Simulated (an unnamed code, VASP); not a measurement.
# Ge (Germanium) in two plane-wave programs

Wanted: the spread between two codes on one cell, functional and k mesh. The cell is taken from a series of runs on this material, whose earlier steps may have relaxed, scaled, displaced or heated it; both programs get it as it stands.

Main program and level: unnamed code; plane waves, with VASP 6.6.1 beside it; G0W0 gap at HSE06 form with 30 % exact exchange, screening 0.2078 1/A.

### 1. The structure

The structure is cubic, space group Fd-3m (No. 227). Conventional cell: a = 5.658 Å, b = 5.658 Å, c = 5.658 Å, α = 90.00°, β = 90.00°, γ = 90.00°. Ge has 4 Ge at 2.45 Å nearest.

As a file:

```cif
data_structure
_symmetry_space_group_name_H-M 'P 1'
_symmetry_Int_Tables_number 1
_cell_length_a 4.0007
_cell_length_b 4.0007
_cell_length_c 4.0007
_cell_angle_alpha 60.000
_cell_angle_beta 60.000
_cell_angle_gamma 60.000
_cell_volume 45.28
loop_
_atom_site_label
_atom_site_type_symbol
_atom_site_fract_x
_atom_site_fract_y
_atom_site_fract_z
_atom_site_occupancy
Ge1 Ge 0.00000 0.00000 0.00000 1
Ge2 Ge 0.25000 0.25000 0.25000 1
```

### 2. The unnamed code: G0W0 gap, HSE06 form with 30 % exact exchange, screening 0.2078 1/A

The unnamed code runs on its PAW soft_1 files.

Quasiparticle shifts depend on high empty states and on the cores, so they are the hardest test of two PAW sets.

The input, input.yaml:

```yaml
crystal:
  lattice:
    - [0.0, 2.82891, 2.82891]
    - [2.82891, 0.0, 2.82891]
    - [2.82891, 2.82891, 0.0]
  atoms:
    - { symbol: Ge, position: [0.0, 0.0, 0.0] }
    - { symbol: Ge, position: [0.25, 0.25, 0.25] }
kpoints:
  mp_grid: { grid: [6, 6, 6] }
hamiltonian:
  xc:
    exchange: pbe
    correlation: pbe
    exx: { coeff: 0.3, omega: 0.2078 }
  pseudopotentials: { kind: paw, paw: { folder: soft_1 } }
scf:
  occupations: { method: fixed }
gw:
  n_empty_bands: 188
  ecut_chi: 150.0
  qp_bands: [v2, c2]
  qp_kpoints: band_edges
  screening: { model: contour_deformation }
```

Started as:

```bash
$ dft run input.yaml --threads 3 --pin off --max-ram 92160MiB --backend cuda --events-out ev --progress --plain --runs-dir out --devices 1 --max-vram 13GiB
```

Numbers of over 12 decimals in the logs are rounded to 6 here.

What it wrote:

```text
GPUs: using 1 of 1 available (devices: 1).
Engine: dft, x86_64-unknown-linux-gnu
Pseudopotentials: kind: paw
Pseudopotential: Ge, paw, valence charge 14, recommended cutoff 420 eV (normal), soft_1/Ge.paw
Functional definition: unnamed
  parameter a_1 = 0.3
  parameter omega_1 = 0.2078/angstrom
  exchange = pbe_x + (-a_1)*pbe_x_sr(omega_1) + a_1*exact_x_sr(omega_1)
  correlation = pbe_c
davidson cushion auto → on  (no smearing: the cushion is to keep the highest requested band from converging to the state above it; pin scf.eigensolver.cushion to override)
device memory: the entry about to start is reckoned to put 0.5 GiB on a device that reports 42.6 GiB free (of which the cap on the GPU budget leaves the run 13.0 GiB)
GPU FFT provider: cuFFT
GPU libraries: cuBLAS 13.8.2, cuFFT 12.4.0, cuSOLVER 12.3.4
Crystal: 2 atoms, lattice volume = 45.278 Å³
Basis set: ecut = 420 eV, 893 PW (Γ)
Bands: 18, of which v1, the nominal top of the filled ones, is band 14 counted from 1 (13 counted from 0)
Symmetry: 48 space group operations
Space group: Fd-3m (ITA 227), of the structure as read, at distance tolerance 3.6e-5 Å
k-points: 16 of 216
Non-local potential: Ge, projectors of the file, l = 0: 2, l = 1: 2, l = 2: 3, l = 3: 1
PAW form: soft (Blöchl's): semilocal exchange-correlation on the pseudo side does not see the compensation charge
PAW frozen core: Ge, regenerated for the run's functional, and the local potential with it (the file was generated under x = pbe(κ = 0.804, μ = 0.219515), c = pbe(β = 0.066725))
PAW one-centre angular grid: Ge, 590 points (default); XC on 64 Gauss nodes
Initial density: superposition of atomic densities (chi_scale 0.1, normalization cell)
Initial wavefunctions: pseudopotential atomic-orbital guess
GPU buffer pool allocated for 19683 grid points (all kernels)
GPU transforms: local potential and band sums: pruned to the plane-wave sphere, on 25×27×27
Functional: x = pbe(κ = 0.804, μ = 0.219515), c = pbe(β = 0.066725), warm-up for x = pbe(κ = 0.804, μ = 0.219515) + 0.3 (exact − pbe) at short range (hse, ω = 0.2078 Å⁻¹), c = pbe(β = 0.066725)
SCF iter   1: F=—  HF=-8589.913074 eV  |F-HF|=—  |Δ(HF+E_count)|=         —  Δρ=3.56e-2  dr2=4.54e-1  ethr=1.00e-1  ⟨swp⟩=4.7  Hψ=839  notcnv=0
preconditioner: auto → none  [insulator: Δε(μ)=0.001 eV  Ē_g=23.332 eV  n_scr=14 (ndim 8)  ℏωp=29.2 eV  f_vac=0.000]
SCF iter   2: F=—  HF=-8589.909129 eV  |F-HF|=—  |Δ(HF+E_count)|=   3.95e-3  Δρ=1.81e-2  dr2=1.00e-1  ethr=1.62e-3  ⟨swp⟩=3.7  Hψ=714  notcnv=0  defer=1
iter 3 solved again at ethr=4.02e-6 eV; its pass at ethr=3.58e-4 eV (dr2=1.13e-3 eV) is discarded
SCF iter   3: F=—  HF=-8589.911610 eV  |F-HF|=—  |Δ(HF+E_count)|=   2.48e-3  Δρ=1.74e-3  dr2=1.15e-3  ethr=4.02e-6  ⟨swp⟩=4.1  Hψ=1649  notcnv=0
SCF iter   4: F=—  HF=-8589.909762 eV  |F-HF|=—  |Δ(HF+E_count)|=   1.85e-3  Δρ=1.33e-3  dr2=2.61e-4  ethr=4.02e-6  ⟨swp⟩=3.9  Hψ=957  notcnv=0
SCF iter   5: F=—  HF=-8589.909846 eV  |F-HF|=—  |Δ(HF+E_count)|=   8.39e-5  Δρ=1.64e-4  dr2=5.77e-6  ethr=9.31e-7  ⟨swp⟩=3.5  Hψ=761  notcnv=0
SCF iter   6: F=—  HF=-8589.909846 eV  |F-HF|=—  |Δ(HF+E_count)|=   1.90e-8  Δρ=2.28e-5  dr2=1.81e-7  ethr=2.06e-8  ⟨swp⟩=3.3  Hψ=824  notcnv=0
SCF iter   7: F=-8589.909846 eV  HF=-8589.909846 eV  |F-HF|=3.85e-9  |Δ(HF+E_count)|=   8.56e-8  Δρ=2.80e-6  dr2=1.60e-9  ethr=6.47e-10  ⟨swp⟩=3.9  Hψ=947  notcnv=0
SCF 1 converged in 7 iterations: F = -8589.909846 eV  dr2 = 1.60e-9
  greatest PAW one-centre occupation: 0.998 electrons in one spin orbital (limit 2), on the Ge atom at site 1 (counted from 0), in its partial waves of l = 2
device memory: the entry about to start is reckoned to put 1.2 GiB on a device that reports 42.6 GiB free (of which the cap on the GPU budget leaves the run 13.0 GiB)
GPU FFT provider: cuFFT
GPU libraries: cuBLAS 13.8.2, cuFFT 12.4.0, cuSOLVER 12.3.4
Initial density: handed on by an earlier stage of this run
Initial wavefunctions: those handed on with the density
GPU buffer pool allocated for 19683 grid points (all kernels)
GPU transforms: local potential and band sums: pruned to the plane-wave sphere, on 25×27×27
Functional: x = pbe(κ = 0.804, μ = 0.219515) + 0.3 (exact − pbe) at short range (hse, ω = 0.2078 Å⁻¹), c = pbe(β = 0.066725)
Exchange kernel: α = 0.3000, screened, ω = 0.2078 Å⁻¹, Wigner–Seitz truncation, v(0) = 1047.3371 eV·Å³, q-mesh 6×6×6, nearest image of the exchange supercell L = 24.00 Å, pair-density grid 20×20×20, without the augmentation charges, whose exchange is taken in its separable form by FFT convolution over the k-point mesh (sized by the pseudopotential files, 24×24×24 at the most), smooth part of the exact exchange by density-matrix convolution in up to 2.45 GiB of GPU memory as planned if the GPU has room (build and FFT work areas not counted)
Frozen-core exchange: fock
iter 1 solved again at ethr=2.73e-5 eV; its pass at ethr=1.00e-1 eV (dr2=7.65e-3 eV) is discarded
[...]
NSCF: frozen V_eff on 1 k-points
device memory: the entry about to start is reckoned to put 0.3 GiB on a device that reports 51.9 GiB free (of which the cap on the GPU budget leaves the run 13.0 GiB)
NSCF: frozen V_eff on 1 k-points
hybrid SCF converged: 2 outer / 9 inner (+7 warm-up), last move |dexx| = 2.25e-6 eV, tail = 1.99e-7 eV
Stability not checked: this state was not tested for a lower state beside it, because the functional holds exact exchange (a hybrid, or Hartree-Fock), whose exchange loop this test does not read (fock_operator; see scf.lower_state_search)
Free energy (F): -8592.082544 eV
Frozen-core exchange: fock
Harris-Foulkes:  -8592.082544 eV  (|F-HF|=1.59e-8)
Internal energy: -8592.082544 eV  (E = F + TS)
E sigma→0 (E₀):  -8592.082544 eV
Fermi energy:    8.158174 eV
--- Per-component energies (eV) ---
  E_band       = -391.149431
  E_kinetic    = 183.728106
  E_local      = -4501.899522  (includes V_loc(G=0)·N_el)
  E_nonlocal   = 434.049681
  E_hartree    = 2151.003705
  E_xc         = -109.933206
  E_vxc        = -99.462061  (∫ρ·V_xc dr)
  E_exx        = -130.969889  (= α·E_x^exact, valence–valence)
  E_paw        = -3930.041792  (= ΣΔE_a)
  E_vpaw       = -447.627252  (= ΣTr[D̂ρ^β])
  E_aug_tail   = 0.000040  (compensation charges beyond the density's cutoff)
  E_ewald      = -2687.134708
  E_core_change = -0.884959  (= ΣΔE_core)
  E_smearing   = -0.000000  (= −TS)
  E_closure    = -0.000000  (closes the sum)
  Σ components = -8592.082544   (vs F -8592.082544, Δ=-1.82e-12)
--- Band table (eV; the first three rows and the last of 16) ---
  k-point 0: bands = [... 10 lower, -6.1360, 8.1582, 8.1582, 8.1582, 9.2154, 11.5091]
  k-point 1: bands = [... 10 lower, -5.7556, 4.8636, 7.6053, 7.6053, 9.9655, 12.2502]
  k-point 2: bands = [... 10 lower, -4.6966, 1.4743, 6.8847, 6.8847, 9.3536, 12.8078]
  k-point 15: bands = [... 10 lower, -1.6205, -1.6205, 4.0445, 4.0445, 11.6470, 11.6470]
  guard bands above this table: 2 of the run's 18 bands. The solve was not asked for them (output.publish_guard_bands: true or output.eigenvalues: true publishes all)
--- G₀W₀: contour deformation, 7 samples at zero and on the imaginary axis and 2 off it, 216 q-points, 188 empty bands' worth ---
  eigenvalues of the whole cell's RPA ε∞ on this k-mesh (on a slab, of 1 + 4πα/V) = 21.6642, 21.6642, 21.6642; static W/v taken at q = 0 is 0.046159
  bands read: the sum over 202 bands ends inside a degenerate multiplet in 2 slots, whose members it reads at an even weight; the widest, k=0: bands 202 to 204 (counted from 1) at 1/3 each
  gw.qp_kpoints: band_edges: 9 of 16 stored k-points solved, in 1 pass; an edge of the gap read off the rows below is read off those points alone
    valence top: of the k-points left out ik 8 came nearest to being solved in a further pass, in band 14 (counted from 1, as in the quasiparticle table): it holds the edge there only if its correction is more favourable than any solved in that band by at least 0.594 eV; those differ by 0.159 eV
    conduction bottom: of the k-points left out ik 10 came nearest to being solved in a further pass, in band 15 (counted from 1, as in the quasiparticle table): it holds the edge there only if its correction is more favourable than any solved in that band by at least 0.621 eV; those differ by 0.205 eV
    ik  band        ε_KS         Σx   Σc(E_QP)       V_xc       Z   E_QP_lin       E_QP  E_QP is
     0    13      8.1582   -15.4403     0.5882   -14.6329  0.7923     7.9383     7.9390  root
     0    14      8.1582   -15.4403     0.5882   -14.6329  0.7923     7.9383     7.9390  root
     0    15      9.2154   -12.4784    -3.8947   -16.2759  0.7936     9.1183     9.1181  root
     0    16     11.5091    -8.1395    -4.0016   -11.9035  0.7825    11.2725    11.2715  root
     1    13      7.6053   -15.1926     0.6998   -14.2878  0.7892     7.3997     7.4004  root
     1    14      7.6053   -15.1926     0.6998   -14.2878  0.7892     7.3997     7.4004  root
     1    15      9.9655   -10.0202    -3.8267   -13.6763  0.7923     9.7953     9.7949  root
     1    16     12.2502    -8.2294    -4.1833   -12.1467  0.7762    11.9856    11.9842  root
     2    13      6.8847   -15.2079     0.9566   -14.0691  0.7841     6.7019     6.7025  root
     2    14      6.8847   -15.2079     0.9566   -14.0691  0.7841     6.7019     6.7025  root
     2    15      9.3536    -9.7235    -3.6880   -13.2362  0.7960     9.1787     9.1783  root
     2    16     12.8078    -7.5576    -4.3495   -11.6086  0.7723    12.5110    12.5093  root
     3    13      6.6130   -15.2537     1.0606   -14.0215  0.7820     6.4408     6.4413  root
     3    14      6.6130   -15.2537     1.0606   -14.0215  0.7820     6.4408     6.4413  root
     3    15      9.1060    -9.7841    -3.6352   -13.2469  0.7969     8.9340     8.9336  root
     3    16     12.7526    -7.2013    -4.3207   -11.2196  0.7749    12.4520    12.4502  root
     4    13      6.7709   -14.8918     0.9231   -13.7876  0.7836     6.5892     6.5898  root
     4    14      6.7709   -14.8918     0.9231   -13.7876  0.7836     6.5892     6.5898  root
     4    15     10.4367    -7.6259    -3.7724   -11.1508  0.7927    10.1902    10.1892  root
     4    16     11.8706   -10.4226    -4.2387   -14.4435  0.7785    11.6537    11.6529  root
     6    13      4.7973   -14.8719     1.4877   -13.2842  0.7631     4.6971     4.6974  root
     6    14      5.9928   -15.0699     1.2398   -13.6795  0.7764     5.8417     5.8422  root
     6    15     10.5366    -8.5469    -3.8658   -12.1800  0.7917    10.3047    10.3038  root
     6    16     12.8516    -7.7055    -4.4253   -11.8116  0.7727    12.5341    12.5324  root
[...]
12    13      4.7473   -15.0146     1.6804   -13.2438  0.7612     4.6567     4.6569  root
    12    14      4.7473   -15.0146     1.6804   -13.2438  0.7612     4.6567     4.6569  root
    12    15      9.5331    -7.1064    -3.6668   -10.5122  0.7997     9.2731     9.2721  root
    12    16      9.5331    -7.1064    -3.6668   -10.5122  0.7997     9.2731     9.2721  root
    15    13      4.0445   -14.5508     1.8581   -12.6326  0.7509     3.9844     3.9845  root
    15    14      4.0445   -14.5508     1.8581   -12.6326  0.7509     3.9844     3.9845  root
    15    15     11.6470    -7.3485    -4.1449   -11.1908  0.7840    11.3461    11.3443  root
    15    16     11.6470    -7.3485    -4.1449   -11.1908  0.7840    11.3461    11.3443  root
```

Wall time 76 s (1 × NVIDIA H100 80GB HBM3 (shared by up to 6 runs) with 3 threads of AMD EPYC 7R13 (Zen 3), shared host); peak memory 1.5 GiB.

In the SCF lines HF is the Harris–Foulkes energy and dr2 the Hartree energy of the density residual, in eV; the loop may stop once dr2 is under the threshold and the program's other checks hold. Hψ counts applications of the Hamiltonian.

### Correction: the share of exact exchange, and the frequency grid

This part doesn't show the input or log of the run discussed here.

The two programs did not start from the same functional. The comparison was meant to have 30 % exact exchange, as the headings say and as the unnamed code was given, but the INCAR of VASP's G0W0 run has AEXX = 0.25. That is a valid input, so VASP had no reason to object, and the first comparison says nothing about the programs. The ground state, the empty bands and the GW step all have to be run again with the right share.

The frequency grid is coarse too. With NOMEGA = 64 and the range left to VASP, the grid reaches 199 eV, and near 10 eV its points lie 0.35 eV apart. Unless CSHIFT is set, fewer frequencies also mean a wider broadening of the response, and a wide broadening shifts the quasiparticle levels.

The rerun takes more frequencies, sets the end of the grid's dense part (OMEGAMAX), and fixes CSHIFT so that grid and broadening can be tested one at a time. After a fresh ground state and empty bands, the GW step runs with these changes:

```diff
-AEXX = 0.25
+AEXX = 0.3
-HFSCREEN = 0.2
+HFSCREEN = 0.2078
-NOMEGA = 64
+NOMEGA = 384
+MAXMEM = 1400
+OMEGAMAX = 30
+CSHIFT = 0.2
```

MAXMEM only caps each rank's memory. Started by `mpirun -np 16 vasp_std`, it gives these band edges in OUTCAR:

```text
 k-point   1 :       0.0000    0.0000    0.0000
  band No.  KS-energies  QP-energies   sigma(KS)   V_xc(KS)     V^pw_x(r,r')   Z            occupation Imag(sigma)
    ...
     14       2.5423       2.3419     -12.5348     -12.2811     -13.0759       0.7902       2.0000       0.0042
    ...
 k-point   4 :       0.5000    0.0000    0.0000
  band No.  KS-energies  QP-energies   sigma(KS)   V_xc(KS)     V^pw_x(r,r')   Z            occupation Imag(sigma)
    ...
     15       3.4981       3.4446     -10.5353     -10.4678      -6.9834       0.7927       0.0000      -0.0489
```

All runs of the test:

| run | NOMEGA | OMEGAMAX (eV) | CSHIFT (eV) | spacing near 10 eV (eV) | gap (eV) |
| --- | --- | --- | --- | --- | --- |
| first run | 64 | default | default | 0.35 | 1.062 |
| with AEXX mended | 64 | default | default | 0.37 | 1.122 |
| test | 192 | 30 | 0.4 | 0.30 | 1.117 |
| test | 192 | 30 | 0.2 | 0.30 | 1.103 |
| rerun | 384 | 30 | 0.2 | 0.15 | 1.103 |

Doubling the grid from 192 to 384 points moves the gap by under 1 meV. Halving the broadening from 0.4 to 0.2 eV moves it by 14 meV. That leaves about 0.02 eV of doubt from the frequency integration. The first run was on 8 MPI ranks of Intel Xeon 6975P-C (Granite Rapids), shared host. The new runs used another build of VASP 6.6.1, on 16 MPI ranks of AMD EPYC (Zen 5) in a virtual machine, shared host.

The quasiparticle gap on this mesh is 1.10 eV, not 1.06 eV: the first set-up put it 0.04 eV (4 %) too low. The reruns keep the bands, response cutoff and k mesh of the first, so they say nothing about convergence in those.

[end of part 1 of 2]

[Lines on the potential files, build, host, timing and source positions are cut from VASP's logs without a mark.]

[Logs are printed without paths, hosts, clocks, repeated set-up lines and the standing remarks that a program may print on its own settings, such as how far it seeks lower states.]

[Hosts, paths, dates, database ids (printed as entryN), source tags and the programs' standing remarks are cut or masked in the printed files.]
